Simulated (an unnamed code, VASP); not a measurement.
# SiO2 in two plane-wave programs, part 2 of 2

One calculation is typed for both programs; each brings its own data sets. How far apart do they land? The cell is taken from a series of runs on this material, whose earlier steps may have relaxed, scaled, displaced or heated it; both programs get it as it stands.

VASP 6.6.1 and the unnamed code.

So far: Starting point; the unnamed code: G0W0 gap, PBE0 form with 15 % exact exchange.

**3. VASP: G0W0 gap, PBE0 form with 15 % exact exchange**

Level of this step: G0W0 on PBE0; plane waves and PAW (Si_GW, O_GW) (VASP).

The same cell, functional and mesh now go to VASP, with its own data sets.

Lines of VASP's logs that name or quote its potential files are left out.

The run reads the wave functions of an earlier VASP run, which isn't shown here.

File INCAR:

```
SYSTEM = SiO2
PREC = Accurate
ENCUT = 440
ISMEAR = 0
SIGMA = 0.01
LREAL = .FALSE.
LHFCALC = .TRUE.
AEXX = 0.25
GGA = PE
LASPH = .TRUE.
NBANDS = 496
PRECFOCK = Fast
ALGO = EVGW0
NELMGW = 1
ENCUTGW = 150
NOMEGA = 64
NBANDSGW = 32
LWAVE = .FALSE.
LCHARG = .FALSE.
```

File POSCAR:

```
SiO2
1.0
    4.9163600000      0.0000000000      0.0000000000
   -2.4581800000      4.2576926541      0.0000000000
    0.0000000000      0.0000000000      5.4084000000
Si O
3 6
Direct
    0.4697300000      0.0000000000      0.6666666667
    0.0000000000      0.4697300000      0.3333333333
    0.5302700000      0.5302700000      0.0000000000
    0.4135400000      0.2675800000      0.7855800000
    0.7324200000      0.1459600000      0.4522466667
    0.8540400000      0.5864600000      0.1189133333
    0.2675800000      0.4135400000      0.2144200000
    0.1459600000      0.7324200000      0.5477533333
    0.5864600000      0.8540400000      0.8810866667
```

File KPOINTS:

```
Automatic mesh
0
Gamma
6 6 2
0 0 0
```

The projector-augmented-wave data sets are Si_GW and O_GW (PBE family, release 64).

Command:

```sh
mpirun -np 8 vasp_std
```

Numbers of over 12 decimals in the logs are rounded to 6 here.

Output:

```text
[banner, memory and clock lines left out]
running    8 mpi-ranks, on    1 nodes
 distrk:  each k-point on    8 cores,    1 groups
 distr:  one band on    1 cores,    8 groups

 POSCAR found type information on POSCAR SiO
 POSCAR found :  2 types and       9 ions
|                                                                             |
|           W    W    AA    RRRRR   N    N  II  N    N   GGGG   !!!           |
|           W    W   A  A   R    R  NN   N  II  NN   N  G    G  !!!           |
|           W    W  A    A  R    R  N N  N  II  N N  N  G       !!!           |
|           W WW W  AAAAAA  RRRRR   N  N N  II  N  N N  G  GGG   !            |
|           WW  WW  A    A  R   R   N   NN  II  N   NN  G    G                |
|           W    W  A    A  R    R  N    N  II  N    N   GGGG   !!!           |
|                                                                             |
|     For optimal performance we recommend to set                             |
|       NCORE = 2 up to number-of-cores-per-socket                            |
|     NCORE specifies how many cores store one orbital (NPAR=cpu/NCORE).      |
|     This setting can greatly improve the performance of VASP for DFT.       |
|     The default, NCORE=1 might be grossly inefficient on modern             |
|     multi-core architectures or massively parallel machines. Do your [...]  |
|     Unfortunately you need to use the default for GW and RPA                |
|     calculations (for HF NCORE is supported but not extensively tested      |
|     yet).                                                                   |
|                                                                             |

|                                                                             |
|           W    W    AA    RRRRR   N    N  II  N    N   GGGG   !!!           |
|           W    W   A  A   R    R  NN   N  II  NN   N  G    G  !!!           |
|           W    W  A    A  R    R  N N  N  II  N N  N  G       !!!           |
|           W WW W  AAAAAA  RRRRR   N  N N  II  N  N N  G  GGG   !            |
|           WW  WW  A    A  R   R   N   NN  II  N   NN  G    G                |
|           W    W  A    A  R    R  N    N  II  N    N   GGGG   !!!           |
|                                                                             |
|     The default for ENCUTGWSOFT is different in this version of VASP.       |
|     please manually set ENCUTGWSOFT =150 in the INCAR file.                 |
|                                                                             |

 LDA part: xc-table for (Slater+PW92), standard interpolation
 found WAVECAR, reading the header
 POSCAR, INCAR and KPOINTS ok, starting setup
 FFT: planning ... GRIDC
 FFT: planning ... GRID_SOFT
 FFT: planning ... GRID
 reading WAVECAR
 the WAVECAR file was read successfully
 initial charge from wavefunction

 The Fermi energy was updated, please check that it is located mid-gap
 values below the HOMO (VB) or above the LUMO (CB) will cause erroneous energies
 E-fermi :   3.4401

 calculate exact exchange contribution
 the WAVEDER file was read successfully
energies w=
    0.000    0.000    0.636    0.000    1.270    0.000    1.901    0.000
    2.528    0.000    3.150    0.000    3.765    0.000    4.373    0.000
    4.974    0.000    5.566    0.000    6.151    0.000    6.727    0.000
    7.296    0.000    7.856    0.000    8.410    0.000    8.957    0.000
    9.499    0.000   10.035    0.000   10.568    0.000   11.098    0.000
   11.626    0.000   12.152    0.000   12.680    0.000   13.208    0.000
   13.740    0.000   14.275    0.000   14.817    0.000   15.366    0.000
   15.923    0.000   16.492    0.000   17.073    0.000   17.669    0.000
   18.282    0.000   18.915    0.000   19.571    0.000   20.253    0.000
   20.965    0.000   21.710    0.000   22.494    0.000   23.322    0.000
   24.201    0.000   25.137    0.000   26.140    0.000   27.219    0.000
   28.387    0.000   29.658    0.000   31.050    0.000   32.583    0.000
   34.286    0.000   36.190    0.000   38.338    0.000   40.783    0.000
   43.595    0.000   46.868    0.000   50.726    0.000   55.346    0.000
   60.978    0.000   67.995    0.000   76.973    0.000   88.859    0.000
  105.317    0.000  129.570    0.000  168.793    0.000  242.830    0.000
 responsefunction array rank=     496
 LDA part: xc-table for (Slater+PW92), standard interpolation

 allocating   8 responsefunctions rank=   496
 shmem allocating  64 responsefunctions rank=   496
 response function shared by NCSHMEM nodes    1
 Doing            8  frequencies on each core in blocks of           64
NQ=   1    0.0000    0.0000    0.0000,
|.........|.........|.........|.........|.........|.........|.........|.........
 performed       2075000 updates of chi_q(r,r)
 total number of BLAS operations       3437.69 Gflops
NQ=   2    0.1667    0.0000    0.0000,
|.........|.........|.........|.........|.........|.........|.........|.........
 performed       5610000 updates of chi_q(r,r)
 total number of BLAS operations       9819.94 Gflops
NQ=   3    0.3333    0.0000    0.0000,
|.........|.........|.........|.........|.........|.........|.........|.........
 performed       9145000 updates of chi_q(r,r)
 total number of BLAS operations      16337.26 Gflops
NQ=   4    0.5000    0.0000    0.0000,
|.........|.........|.........|.........|.........|.........|.........|.........
 performed      11792000 updates of chi_q(r,r)
 total number of BLAS operations      21216.28 Gflops
NQ=   5    0.1667    0.1667    0.0000,
|.........|.........|.........|.........|.........|.........|.........|.........
 performed      14883000 updates of chi_q(r,r)
 total number of BLAS operations      26656.28 Gflops
NQ=   6    0.3333    0.1667    0.0000,
|.........|.........|.........|.........|.........|.........|.........|.........
 performed      18799000 updates of chi_q(r,r)
 total number of BLAS operations      33726.10 Gflops
NQ=   7    0.3333    0.3333    0.0000,
|.........|.........|.........|.........|.........|.........|.........|.........
 performed      21065000 updates of chi_q(r,r)
 total number of BLAS operations      38061.10 Gflops
NQ=   8    0.0000    0.0000    0.5000,
|.........|.........|.........|.........|.........|.........|.........|.........
 performed      23140000 updates of chi_q(r,r)
 total number of BLAS operations      41667.02 Gflops
NQ=   9    0.1667    0.0000    0.5000,
|.........|.........|.........|.........|.........|.........|.........|.........
 performed      26675000 updates of chi_q(r,r)
 total number of BLAS operations      47862.54 Gflops
NQ=  10    0.3333    0.0000    0.5000,
|.........|.........|.........|.........|.........|.........|.........|.........
 performed      30210000 updates of chi_q(r,r)
 total number of BLAS operations      54111.14 Gflops
NQ=  11    0.5000    0.0000    0.5000,
|.........|.........|.........|.........|.........|.........|.........|.........
 performed      32857000 updates of chi_q(r,r)
 total number of BLAS operations      58670.31 Gflops
NQ=  12    0.1667    0.1667    0.5000,
|.........|.........|.........|.........|.........|.........|.........|.........
 performed      35948000 updates of chi_q(r,r)
 total number of BLAS operations      63994.94 Gflops
NQ=  13    0.3333    0.1667    0.5000,
|.........|.........|.........|.........|.........|.........|.........|.........
 performed      39864000 updates of chi_q(r,r)
 total number of BLAS operations      71154.35 Gflops
NQ=  14    0.3333    0.3333    0.5000,
|.........|.........|.........|.........|.........|.........|.........|.........
 performed      42130000 updates of chi_q(r,r)
 total number of BLAS operations      75436.32 Gflops
 resolving degeneracies of screened two electron integrals

 calculate QP shifts <psi_nk| G(iteration)W_0 |psi_nk>: iteration 1
 entering main loop
```

From OUTCAR (step 3):

```text
ion  position               nearest neighbor table
   1  0.470  0.000  0.667-   4 1.61   8 1.61   9 1.61   5 1.61   3 3.06   3 3.06   2 3.06   2 3.06

  LATTYP: Found a hexagonal cell.
 ALAT       =     4.9163600000
 C/A-ratio  =     1.1000821746

 Subroutine GETGRP returns: Found  6 space group operations
 (whereof  2 operations were pure point group operations)

The static configuration has the point symmetry C_2 .
 The point group associated with its full space group is D_3 .

 Found     14 irreducible k-points:

   k-points           NKPTS =     14   k-points in BZ     NKDIM =     72   number of bands    NBANDS=    496

   dimension x,y,z NGX =    36 NGY =   36 NGZ =   40
   dimension x,y,z NGXF=    72 NGYF=   72 NGZF=   80

   ENCUT  =  440.0 eV  32.34 Ry    5.69 a.u.   8.41  8.41  9.25*2*pi/ulx,y,z

   NELECT =      48.0000    total number of electrons

  energy-cutoff  :      440.00
  volume of cell :      113.21
      direct lattice vectors                 reciprocal lattice vectors
     4.916360000  0.000000000  0.000000000     0.203402517  0.117434498  0.000000000
    -2.458180000  4.257692654  0.000000000     0.000000000  0.234868996  0.000000000
     0.000000000  0.000000000  5.408400000     0.000000000  0.000000000  0.184897567

 k-points in reciprocal lattice and weights: Automatic mesh
   0.00000000  0.00000000  0.00000000       0.014
   0.16666667  0.00000000  0.00000000       0.083
   0.33333333  0.00000000  0.00000000       0.083
   0.50000000  0.00000000  0.00000000       0.042
   0.16666667  0.16666667  0.00000000       0.083
   0.33333333  0.16666667  0.00000000       0.167
   0.33333333  0.33333333  0.00000000       0.028
   0.00000000  0.00000000  0.50000000       0.014
   0.16666667  0.00000000  0.50000000       0.083
[...]
0.33333333  0.16666667  0.50000000       0.167
   0.33333333  0.33333333  0.50000000       0.028

 E-fermi :   3.4401

 QP shifts <psi_nk| G(iteration)W_0 |psi_nk>: iteration 1
 for sc-GW calculations column KS-energies equals QP-energies in previous step
 and V_xc(KS)=  KS-energies - (<T + V_ion + V_H > + <T+V_H+V_ion>^1  + <V_x>^1)
 k-point   1 :       0.0000    0.0000    0.0000
  band No.  KS-energies  QP-energies   sigma(KS)   V_xc(KS)     V^pw_x(r,r')   Z            occupation Imag(sigma)
    ...
     21      -1.9269      -2.6949     -21.5639     -20.6468     -24.9957       0.8373       2.0000       0.0472
     22      -1.5900      -2.3144     -21.8837     -21.0192     -25.3079       0.8380       2.0000       0.0464
     23      -1.1939      -1.8885     -21.9575     -21.1291     -25.3409       0.8385       2.0000       0.0454
     24      -1.1939      -1.8885     -21.9575     -21.1291     -25.3409       0.8385       2.0000       0.0454
     25       7.7405       8.3876      -8.8688      -9.5959      -5.8645       0.8900       0.0000      -0.0394
     26      11.1832      11.9921      -8.1993      -9.1136      -4.8243       0.8848       0.0000      -0.0467
     27      11.1832      11.9921      -8.1993      -9.1136      -4.8243       0.8848       0.0000      -0.0467
     28      11.6953      12.6047      -8.9923     -10.0254      -5.6011       0.8803       0.0000      -0.0475
    ...

 k-point   2 :       0.1667    0.0000    0.0000
  band No.  KS-energies  QP-energies   sigma(KS)   V_xc(KS)     V^pw_x(r,r')   Z            occupation Imag(sigma)
    ...
     21      -1.9243      -2.6884     -21.5859     -20.6737     -25.0075       0.8375       2.0000       0.0472
     22      -1.6923      -2.4326     -21.8007     -20.9177     -25.2166       0.8384       2.0000       0.0464
     23      -1.1404      -1.8256     -22.0957     -21.2786     -25.4998       0.8386       2.0000       0.0455
     24      -1.1007      -1.7763     -22.0885     -21.2836     -25.4851       0.8392       2.0000       0.0454
     25       8.1798       8.8662      -9.1140      -9.8866      -6.1132       0.8884       0.0000      -0.0399
     26      11.1767      12.0212      -8.3673      -9.3221      -4.9587       0.8845       0.0000      -0.0471
     27      11.2453      12.0818      -8.3075      -9.2541      -4.8761       0.8837       0.0000      -0.0475
     28      11.7281      12.6358      -8.8880      -9.9186      -5.4963       0.8808       0.0000      -0.0475
    ...

 k-point   3 :       0.3333    0.0000    0.0000
  band No.  KS-energies  QP-energies   sigma(KS)   V_xc(KS)     V^pw_x(r,r')   Z            occupation Imag(sigma)
    ...
     21      -1.9325      -2.6871     -21.7037     -20.8036     -25.0960       0.8382       2.0000       0.0467
     22      -1.7418      -2.4876     -21.7842     -20.8939     -25.2052       0.8377       2.0000       0.0469
     23      -1.1228      -1.7989     -22.1804     -21.3745     -25.5970       0.8389       2.0000       0.0457
     24      -0.9588      -1.6088     -22.2765     -21.5018     -25.6891       0.8390       2.0000       0.0454
     25       9.2333      10.0108      -9.4929     -10.3694      -6.4449       0.8871       0.0000      -0.0415
     26      11.2410      12.1544      -9.1084     -10.1456      -5.7430       0.8806       0.0000      -0.0475
     27      11.3561      12.2508      -8.5822      -9.5956      -5.1100       0.8829       0.0000      -0.0482
     28      11.8437      12.7348      -8.8499      -9.8618      -5.4995       0.8806       0.0000      -0.0475
    ...

 k-point   4 :       0.5000    0.0000    0.0000
  band No.  KS-energies  QP-energies   sigma(KS)   V_xc(KS)     V^pw_x(r,r')   Z            occupation Imag(sigma)
    ...
     21      -1.9404      -2.6949     -21.7152     -20.8156     -25.0944       0.8386       2.0000       0.0465
     22      -1.6958      -2.4357     -21.8483     -20.9648     -25.2749       0.8374       2.0000       0.0471
     23      -1.1464      -1.8204     -22.1705     -21.3669     -25.5851       0.8387       2.0000       0.0457
     24      -0.9009      -1.5401     -22.3492     -21.5871     -25.7672       0.8388       2.0000       0.0455
     25      10.1406      11.0086      -9.6375     -10.6218      -6.4285       0.8818       0.0000      -0.0445
     26      10.8803      11.7668      -9.7909     -10.7984      -6.7033       0.8800       0.0000      -0.0447
     27      11.6143      12.4782      -8.4868      -9.4651      -5.0928       0.8831       0.0000      -0.0472
     28      11.6490      12.5839      -9.0225     -10.0852      -5.6073       0.8798       0.0000      -0.0484
    ...

[... 4 further parts left out ...]
```

**4. Differences**

Known differences besides the potentials themselves: exact exchange at q = 0 is treated differently, which shows on coarse meshes; VASP keeps PBE cores, the unnamed code makes them for the functional; fixed occupations in the unnamed code, narrow Gaussian smearing in VASP; the cutoff is 420 eV in the unnamed code and 440 eV in VASP; the unnamed code integrates over frequency by contour deformation, VASP on a grid of NOMEGA points; the unnamed code's G0W0 levels solve the quasiparticle equation, VASP's are linearised. Total energies have different zeros and are not compared.

Compared:

```
                   quantity  unnamed  VASP  difference
  G0W0 gap on the mesh (eV)    9.56  9.89       -0.33
Kohn-Sham gap under it (eV)    7.54  8.60       -1.06
```

**5. Outcome**

```
difference in G0W0 gap on the mesh (G0W0 gap, PBE0 form with 15 % exact exchange) : -0.33 eV
```

The difference in G0W0 gap on the mesh is -0.33 eV (G0W0 gap, PBE0 form with 15 % exact exchange). What causes the difference of the G0W0 gap, PBE0 form with 15 % exact exchange pair stays open here. How closely two codes agree says nothing of how well the functional describes the real material.

**Correction: the share of exact exchange, and the frequency grid**

The two programs did not start from the same functional. The comparison was meant to have 15 % exact exchange, as the headings say and as the unnamed code was given, but the INCAR of VASP's run of step 3 has AEXX = 0.25. That is a valid input, so VASP had no reason to object, and the first comparison says nothing about the programs. The ground state, the empty bands and the GW step all have to be run again with the right share.

The frequency grid is coarse too. With NOMEGA = 64 and the range left to VASP, the grid reaches 243 eV, and near 10 eV its points lie 0.54 eV apart. Unless CSHIFT is set, fewer frequencies also mean a wider broadening of the response, and a wide broadening shifts the quasiparticle levels.

The cure is more frequencies, with the end of the grid's dense part (OMEGAMAX) set by hand. CSHIFT is fixed as well, or the broadening would change with every grid. After a fresh ground state and empty bands, the GW step runs with these changes:

```diff
-AEXX = 0.25
+AEXX = 0.15
-NOMEGA = 64
+NOMEGA = 384
+MAXMEM = 1400
+OMEGAMAX = 30
+CSHIFT = 0.2
```

MAXMEM only caps each rank's memory. Started by `mpirun -np 16 vasp_std`, it gives these band edges in OUTCAR:

```text
 k-point   7 :       0.3333    0.3333    0.0000
  band No.  KS-energies  QP-energies   sigma(KS)   V_xc(KS)     V^pw_x(r,r')   Z            occupation Imag(sigma)
    ...
     24      -0.1500      -1.2561     -22.2287     -20.8925     -25.7670       0.8278       2.0000       0.0134
    ...
 k-point   1 :       0.0000    0.0000    0.0000
  band No.  KS-energies  QP-energies   sigma(KS)   V_xc(KS)     V^pw_x(r,r')   Z            occupation Imag(sigma)
    ...
     25       7.3992       8.2569      -9.1486     -10.1208      -6.0498       0.8821       0.0000      -0.0257
```

The series that tests it:

| run | NOMEGA | OMEGAMAX (eV) | CSHIFT (eV) | spacing near 10 eV (eV) | gap (eV) |
| --- | --- | --- | --- | --- | --- |
| first run | 64 | default | default | 0.54 | 9.887 |
| with AEXX mended | 64 | default | default | 0.51 | 9.518 |
| test | 192 | 30 | 0.4 | 0.30 | 9.517 |
| test | 192 | 30 | 0.2 | 0.30 | 9.512 |
| rerun | 384 | 30 | 0.2 | 0.15 | 9.513 |

Doubling the grid from 192 to 384 points moves the gap by 1 meV. Halving the broadening from 0.4 to 0.2 eV moves it by 5 meV. The rerun is thus converged in the frequency integration to about 0.02 eV. The first run was on 8 MPI ranks of Intel Xeon 6975P-C (Granite Rapids), shared host. The new runs used another build of VASP 6.6.1, on 16 MPI ranks of AMD EPYC (Zen 5) in a virtual machine, shared host.

The quasiparticle gap on this mesh is 9.51 eV, not 9.89 eV: the first set-up put it 0.37 eV (4 %) too high. The smallest direct gap goes from 10.28 to 9.90 eV. Convergence in the bands, the response cutoff and the k mesh is a separate matter, which this test doesn't settle.

Beside the unnamed code, whose run is unchanged:

| quantity (eV) | unnamed code | VASP, first | VASP, rerun | difference, first | difference, rerun |
| --- | --- | --- | --- | --- | --- |
| G0W0 gap | 9.56 | 9.89 | 9.51 | -0.33 | +0.05 |
| starting gap | 7.54 | 8.60 | 7.55 | -1.06 | 0.00 |

The two programs' G0W0 gaps were 0.33 eV apart, and now are 0.05 eV apart. Most of the first difference came from VASP's set-up.

[Lines on the potential files, build, host, timing and source positions are cut from VASP's logs without a mark.]

[Logs are printed without paths, hosts, clocks, repeated set-up lines and the standing remarks that a program may print on its own settings, such as how far it seeks lower states.]

[Hosts, paths, dates, database ids (printed as entryN), source tags and the programs' standing remarks are cut or masked in the printed files.]

[VASP runs that did not converge can be left out without a line of their own.]
